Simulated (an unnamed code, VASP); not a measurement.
# Ca2Si: VASP beside the unnamed code, part 2 of 3

One calculation is typed for both programs; each brings its own data sets. How far apart do they land? The cell is taken from a series of runs on this material, whose earlier steps may have relaxed, scaled, displaced or heated it; both programs get it as it stands.

VASP 6.6.1 and the unnamed code.

So far: The starting structure; the unnamed code: zone-centre phonons, LDA.

## 3. VASP: zone-centre phonons, LDA

Level of this step: LDA; plane waves and PAW (Ca_sv, Si) (VASP).

The same cell, functional (in two slightly different forms) and mesh now go to VASP, with its own data sets.

Lines of VASP's logs that name or quote its potential files are left out.

Contents of INCAR:

```
SYSTEM = Ca2Si
PREC = Accurate
ENCUT = 500
EDIFF = 1E-08
NELM = 120
ISMEAR = 0
SIGMA = 0.01
LREAL = .FALSE.
ALGO = Normal
GGA = CA
NBANDS = 18
LORBIT = 11
LWAVE = .FALSE.
LCHARG = .FALSE.
ISIF = 2
IBRION = 8
LEPSILON = .TRUE.
LASPH = .TRUE.
GGA_COMPAT = .FALSE.
EFERMI = MIDGAP
KPAR = 2
```

Contents of POSCAR:

```
Ca2Si
1.0
   -3.5002869678      0.0000000000      3.5002869678
    0.0000000000      3.5002869678      3.5002869678
   -3.5002869678      3.5002869678      0.0000000000
Ca Si
2 1
Direct
    0.2500000000      0.2500000000      0.2500000000
    0.7500000000      0.7500000000      0.7500000000
    0.0000000000      0.0000000000      0.0000000000
```

Contents of KPOINTS:

```
Automatic mesh
0
Gamma
8 8 8
0 0 0
```

PAW data sets: Ca_sv and Si (LDA family, release 64).

Launch:

```console
$ mpirun -np 2 vasp_std
```

Output:

```text
[banner, memory and clock lines left out]
running    2 mpi-ranks, on    1 nodes
 distrk:  each k-point on    1 cores,    2 groups
 distr:  one band on    1 cores,    1 groups

 POSCAR found type information on POSCAR CaSi
 POSCAR found :  2 types and       3 ions
 LDA part: xc-table for (Slater(with rela. corr.)+CA(PZ))
 , standard interpolation
 POSCAR, INCAR and KPOINTS ok, starting setup
 FFT: planning ... GRIDC
 FFT: planning ... GRID_SOFT
 FFT: planning ... GRID
 WAVECAR not read
 entering main loop
       N       E                     dE             d eps       ncg     rms          rms(c)
DAV:   1     0.190698554863E+03    0.19070E+03   -0.11657E+04  1044   0.117E+03
DAV:   2    -0.728733076474E+00   -0.19143E+03   -0.18895E+03  1114   0.339E+02
DAV:   3    -0.121693552198E+02   -0.11441E+02   -0.11319E+02  2008   0.626E+01
DAV:   4    -0.126081974401E+02   -0.43884E+00   -0.43846E+00  1448   0.125E+01
DAV:   5    -0.126279748511E+02   -0.19777E-01   -0.19775E-01  1754   0.183E+00    0.568E+00
DAV:   6    -0.119418165236E+02    0.68616E+00   -0.18991E+00  1146   0.373E+00    0.313E+00
DAV:   7    -0.118457565759E+02    0.96060E-01   -0.49068E-01  1548   0.257E+00    0.104E+00
DAV:   8    -0.118366748731E+02    0.90817E-02   -0.62933E-02  1372   0.142E+00    0.202E-01
DAV:   9    -0.118355756985E+02    0.10992E-02   -0.55674E-03  1536   0.370E-01    0.130E-01
DAV:  10    -0.118355706355E+02    0.50629E-05   -0.81063E-04  1600   0.218E-01    0.336E-02
DAV:  11    -0.118355730258E+02   -0.23902E-05   -0.84552E-05  1580   0.499E-02    0.218E-02
DAV:  12    -0.118355603270E+02    0.12699E-04   -0.66120E-05  1530   0.522E-02    0.212E-03
DAV:  13    -0.118355607656E+02   -0.43860E-06   -0.43259E-06  1724   0.111E-02    0.249E-03
DAV:  14    -0.118355607936E+02   -0.27977E-07   -0.12112E-07  1544   0.279E-03    0.952E-04
DAV:  15    -0.118355607815E+02    0.12089E-07   -0.29417E-08  1208   0.129E-03    0.496E-04
DAV:  16    -0.118355607790E+02    0.24843E-08   -0.92733E-09   826   0.656E-04
   1 F= -.11835561E+02 E0= -.11835561E+02  d E =-.858347-172
 Linear response reoptimize wavefunctions to high precision
DAV:   1    -0.118355607794E+02   -0.37426E-09   -0.34799E-09  1278   0.366E-04
DAV:   2    -0.118355607794E+02   -0.69122E-10   -0.31609E-10   746   0.115E-04
 Linear response G [H, r] |phi>, progress :
  Direction:   1
       N       E                     dE             d eps       ncg     rms
RMM:   1    -0.688580738747E+02   -0.68858E+02    0.13132E+03  1523   0.223E+02
RMM:   2    -0.793920891293E+02   -0.10534E+02   -0.67511E+01  2052   0.339E+01
RMM:   3    -0.807510030401E+02   -0.13589E+01   -0.12558E+01  2497   0.115E+01
RMM:   4    -0.810340999796E+02   -0.28310E+00   -0.35244E+00  2633   0.434E+00
RMM:   5    -0.810597264502E+02   -0.25626E-01   -0.66062E-01  2624   0.197E+00
RMM:   6    -0.810723363514E+02   -0.12610E-01   -0.22109E-01  2671   0.105E+00
RMM:   7    -0.810759568445E+02   -0.36205E-02   -0.69859E-02  2667   0.574E-01
RMM:   8    -0.810770661109E+02   -0.11093E-02   -0.20185E-02  2664   0.326E-01
RMM:   9    -0.810777951081E+02   -0.72900E-03   -0.86760E-03  2653   0.186E-01
RMM:  10    -0.810780441999E+02   -0.24909E-03    0.13119E-05  2624   0.113E-01
RMM:  11    -0.810781596123E+02   -0.11541E-03    0.43508E-04  2575   0.735E-02
RMM:  12    -0.810782037912E+02   -0.44179E-04   -0.19033E-04  2541   0.506E-02
RMM:  13    -0.810782416903E+02   -0.37899E-04   -0.63350E-04  2495   0.378E-02
RMM:  14    -0.810782539522E+02   -0.12262E-04    0.47513E-04  2452   0.298E-02
RMM:  15    -0.810782699874E+02   -0.16035E-04   -0.34828E-04  2423   0.250E-02
RMM:  16    -0.810782791681E+02   -0.91807E-05   -0.83419E-05  2390   0.220E-02
RMM:  17    -0.810782818110E+02   -0.26429E-05   -0.43537E-04  2360   0.200E-02
RMM:  18    -0.810782876938E+02   -0.58828E-05   -0.23727E-04  2360   0.189E-02
RMM:  19    -0.810782915450E+02   -0.38512E-05   -0.24936E-04  2350   0.181E-02
RMM:  20    -0.810782945203E+02   -0.29753E-05   -0.34046E-04  2343   0.175E-02
RMM:  21    -0.810782983381E+02   -0.38177E-05   -0.31586E-04  2338   0.170E-02
RMM:  22    -0.810783004461E+02   -0.21080E-05   -0.41342E-04  2341   0.167E-02
 Linear response G [H, r] |phi>, progress :
  Direction:   2
       N       E                     dE             d eps       ncg     rms
RMM:   1    -0.664536459014E+02   -0.66454E+02    0.14035E+03  1520   0.229E+02
RMM:   2    -0.814610874844E+02   -0.15007E+02   -0.70504E+01  2027   0.349E+01
RMM:   3    -0.829608772443E+02   -0.14998E+01   -0.12584E+01  2503   0.115E+01
RMM:   4    -0.832235012231E+02   -0.26262E+00   -0.29346E+00  2650   0.416E+00
RMM:   5    -0.832624239515E+02   -0.38923E-01   -0.59590E-01  2635   0.185E+00
RMM:   6    -0.832763750971E+02   -0.13951E-01   -0.20439E-01  2707   0.982E-01
RMM:   7    -0.832795302861E+02   -0.31552E-02   -0.55307E-02  2708   0.516E-01
RMM:   8    -0.832807412799E+02   -0.12110E-02   -0.17355E-02  2702   0.290E-01
[...]
change of polarisation eV/A/(eV/A) component  1 :     6.842    -2.648    -0.334
 dielectric tensor                  component  1 :    15.435    -5.587    -0.705
 Linear response to external field, progress :
  Direction:   2
       N       E                     dE             d eps       ncg     rms          rms(c)
[...]
Linear response to external field, progress :
  Direction:   3
       N       E                     dE             d eps       ncg     rms          rms(c)
RMM:   1    -0.240003986139E+01   -0.24000E+01   -0.11185E+01  4412   0.802E+00
RMM:   2    -0.400287814001E+01   -0.16028E+01   -0.28569E-01  4375   0.212E+00    0.256E+00
RMM:   3    -0.355128914474E+01    0.45159E+00   -0.73195E-01  4123   0.324E+00    0.115E+00
RMM:   4    -0.360729359018E+01   -0.56004E-01   -0.45200E-01  4463   0.256E+00    0.404E-01
RMM:   5    -0.367083940064E+01   -0.63546E-01   -0.62338E-02  4733   0.968E-01    0.106E-01
RMM:   6    -0.367638060932E+01   -0.55412E-02   -0.23552E-02  4988   0.403E-01    0.522E-02
RMM:   7    -0.367950358159E+01   -0.31230E-02   -0.93279E-03  4774   0.231E-01    0.145E-02
RMM:   8    -0.368008410752E+01   -0.58053E-03   -0.31526E-03  5143   0.116E-01    0.157E-02
RMM:   9    -0.368049990971E+01   -0.41580E-03   -0.16456E-03  5343   0.608E-02    0.660E-03
RMM:  10    -0.368052597347E+01   -0.26064E-04   -0.64348E-04  5286   0.330E-02    0.441E-03
RMM:  11    -0.368047646496E+01    0.49509E-04   -0.44115E-04  5064   0.200E-02    0.143E-03
RMM:  12    -0.368047745193E+01   -0.98698E-06   -0.13536E-04  5382   0.115E-02    0.145E-03
RMM:  13    -0.368047933872E+01   -0.18868E-05   -0.93731E-06  5229   0.711E-03    0.717E-04
RMM:  14    -0.368046180870E+01    0.17530E-04    0.48153E-05  4302   0.610E-03    0.113E-03
RMM:  15    -0.368046436477E+01   -0.25561E-05    0.78756E-05  4366   0.408E-03    0.661E-05
RMM:  16    -0.368046527559E+01   -0.91082E-06    0.89030E-05  5344   0.259E-03    0.666E-05
RMM:  17    -0.368046363383E+01    0.16418E-05    0.90281E-05  4989   0.207E-03    0.470E-05
RMM:  18    -0.368046493929E+01   -0.13055E-05    0.95629E-05  4866   0.179E-03    0.530E-05
RMM:  19    -0.368046395154E+01    0.98775E-06    0.10294E-04  4617   0.166E-03    0.263E-05
RMM:  20    -0.368046649390E+01   -0.25424E-05    0.84222E-05  4195   0.157E-03    0.180E-05
RMM:  21    -0.368046657168E+01   -0.77779E-07    0.85025E-05  4048   0.152E-03    0.172E-05
RMM:  22    -0.368046807649E+01   -0.15048E-05    0.70312E-05  4194   0.150E-03    0.505E-06
 change of polarisation eV/A/(eV/A) component  3 :    -2.514     0.437     6.842
 dielectric tensor                  component  3 :    -5.303     0.922    15.435
 Linear response DOF=           2
 Linear response progress:
  Degree of freedom:   1/  2
       N       E                     dE             d eps       ncg     rms          rms(c)
RMM:   1    -0.456336302732E+00   -0.45634E+00    0.22832E+00  3591   0.136E+01
RMM:   2    -0.405539217687E+00    0.50797E-01   -0.16404E-01  5670   0.283E+00    0.161E-01
RMM:   3    -0.406317424600E+00   -0.77821E-03   -0.20874E-02  6701   0.773E-01    0.121E-01
RMM:   4    -0.406946152077E+00   -0.62873E-03   -0.33791E-03  8040   0.298E-01    0.725E-02
RMM:   5    -0.406785785278E+00    0.16037E-03   -0.73351E-04  7826   0.132E-01    0.587E-03
RMM:   6    -0.406811099024E+00   -0.25314E-04   -0.20403E-04  8094   0.610E-02    0.102E-02
RMM:   7    -0.406750028612E+00    0.61070E-04   -0.52742E-05  8104   0.304E-02    0.279E-03
RMM:   8    -0.406749540757E+00    0.48786E-06   -0.26024E-05  8199   0.168E-02    0.226E-03
RMM:   9    -0.406741377892E+00    0.81629E-05   -0.10943E-05  8344   0.101E-02    0.918E-04
RMM:  10    -0.406736490335E+00    0.48876E-05   -0.80805E-06  8373   0.649E-03    0.348E-04
RMM:  11    -0.406736075129E+00    0.41521E-06   -0.61424E-06  8508   0.465E-03    0.323E-04
RMM:  12    -0.406735585457E+00    0.48967E-06   -0.46694E-06  8577   0.371E-03    0.278E-04
RMM:  13    -0.406737887438E+00   -0.23020E-05   -0.37464E-06  7799   0.323E-03    0.600E-04
RMM:  14    -0.406734577987E+00    0.33095E-05   -0.30490E-06  7381   0.294E-03    0.109E-04
[...]
RMM:  22    -0.406734484870E+00   -0.20813E-07   -0.65356E-07  8160   0.129E-03    0.808E-05
RMM:  23    -0.406734519413E+00   -0.34543E-07   -0.56855E-07  8255   0.121E-03    0.853E-05
RMM:  24    -0.406734534956E+00   -0.15543E-07   -0.47568E-07  8216   0.114E-03    0.100E-04
RMM:  25    -0.406734555831E+00   -0.20875E-07   -0.38907E-07  8492   0.108E-03    0.105E-04
RMM:  26    -0.406734543900E+00    0.11931E-07   -0.34257E-07  8295   0.103E-03    0.123E-04
RMM:  27    -0.406734548013E+00   -0.41130E-08   -0.27765E-07  8781   0.970E-04    0.130E-04
RMM:  28    -0.406734572953E+00   -0.24939E-07   -0.25691E-07  8697   0.925E-04    0.137E-04
RMM:  29    -0.406734585738E+00   -0.12786E-07   -0.21243E-07  8702   0.885E-04    0.141E-04
 first order change of Fermi-energy   0.87841E-01
 force on displaced ion       1 direction 1 :  -3.854   0.000   0.000
 Born effective charge ion    1 direction 1 :   1.973   0.000   0.000
 Linear response progress:
  Degree of freedom:   2/  2
       N       E                     dE             d eps       ncg     rms          rms(c)
RMM:   1    -0.245508293462E-01   -0.24551E-01   -0.10093E-02  4491   0.646E-01
RMM:   2    -0.214675324225E-01    0.30833E-02   -0.29566E-03  4142   0.208E-01    0.733E-02
RMM:   3    -0.215217245349E-01   -0.54192E-04   -0.70832E-04  3714   0.108E-01    0.340E-02
RMM:   4    -0.217932312718E-01   -0.27151E-03   -0.34947E-04  4066   0.702E-02    0.115E-02
RMM:   5    -0.217732535632E-01    0.19978E-04   -0.60809E-05  4233   0.275E-02    0.382E-03
RMM:   6    -0.218062295064E-01   -0.32976E-04   -0.18999E-05  4309   0.122E-02    0.173E-03
RMM:   7    -0.218008410169E-01    0.53885E-05   -0.28332E-06  4907   0.601E-03    0.842E-04
RMM:   8    -0.218003789244E-01    0.46209E-06   -0.76653E-06  5186   0.275E-03    0.320E-04
RMM:   9    -0.218017535851E-01   -0.13747E-05    0.30899E-06  4905   0.150E-03    0.129E-04
RMM:  10    -0.218021555101E-01   -0.40192E-06    0.14113E-06  5192   0.814E-04    0.344E-05
RMM:  11    -0.218018997074E-01    0.25580E-06    0.17454E-06  5359   0.462E-04    0.229E-05
RMM:  12    -0.218018832898E-01    0.16418E-07   -0.67430E-07  5324   0.296E-04    0.117E-05
RMM:  13    -0.218018861207E-01   -0.28309E-08    0.39275E-07  5304   0.207E-04    0.535E-06
RMM:  14    -0.218018677453E-01    0.18375E-07   -0.17530E-07  5232   0.160E-04    0.686E-06
RMM:  15    -0.218018642718E-01    0.34736E-08    0.76242E-08  5268   0.135E-04    0.235E-06
 first order change of Fermi-energy  -0.51687E-03
 force on displaced ion       3 direction 1 :  -4.046   0.000   0.000
 Born effective charge ion    3 direction 1 :  -3.976   0.000   0.000
 Born effective charges drift removed
 Linear response finished
```

## Rerun: too coarse a k mesh for the dielectric tensor

The dielectric tensor of VASP's phonon run in step 3 comes from a 8×8×8 mesh. It converges far more slowly with the k mesh than the energy does, because the transitions with the least energy weigh most and often lie in a small part of the zone. VASP doesn't warn of that, so only denser meshes can show it.

The rerun has a denser mesh (without the modes, to save time). Changes to INCAR:

```diff
-IBRION = 8
```

KPOINTS:

```
Automatic mesh
0
Gamma
24 24 24
0 0 0
```

VASP rounds the bands to 24 for these ranks. The runs side by side:

| run | k mesh | ε∞ xx |
| --- | --- | --- |
| first run | 8×8×8 | 15.435 |
| the same again | 8×8×8 | 15.434 |
| test | 12×12×12 | 14.173 |
| test | 16×16×16 | 13.887 |
| rerun | 24×24×24 | 13.799 |

The last step of the series changes these results by at most 0.088 in ε∞, which is about how well the rerun is converged in this setting. The first run was on 2 MPI ranks of Intel Xeon Platinum 8259CL at 2.50GHz (Skylake/Cascade Lake), shared host. The new runs used another build of VASP 6.6.1, on 16 MPI ranks of AMD EPYC (Zen 3) in a virtual machine, shared host.

ε∞ xx goes from 15.435 to 13.799 (-10.6 %). The new values replace the first ones. The other numbers above are still those of the first settings.

(Part 2 of 3 ends here.)

[Lines on the potential files, build, host, timing and source positions are cut from VASP's logs without a mark.]

[Logs are printed without paths, hosts, clocks, repeated set-up lines and the standing remarks that a program may print on its own settings, such as how far it seeks lower states.]

[Hosts, paths, dates, database ids (printed as entryN), source tags and the programs' standing remarks are cut or masked in the printed files.]
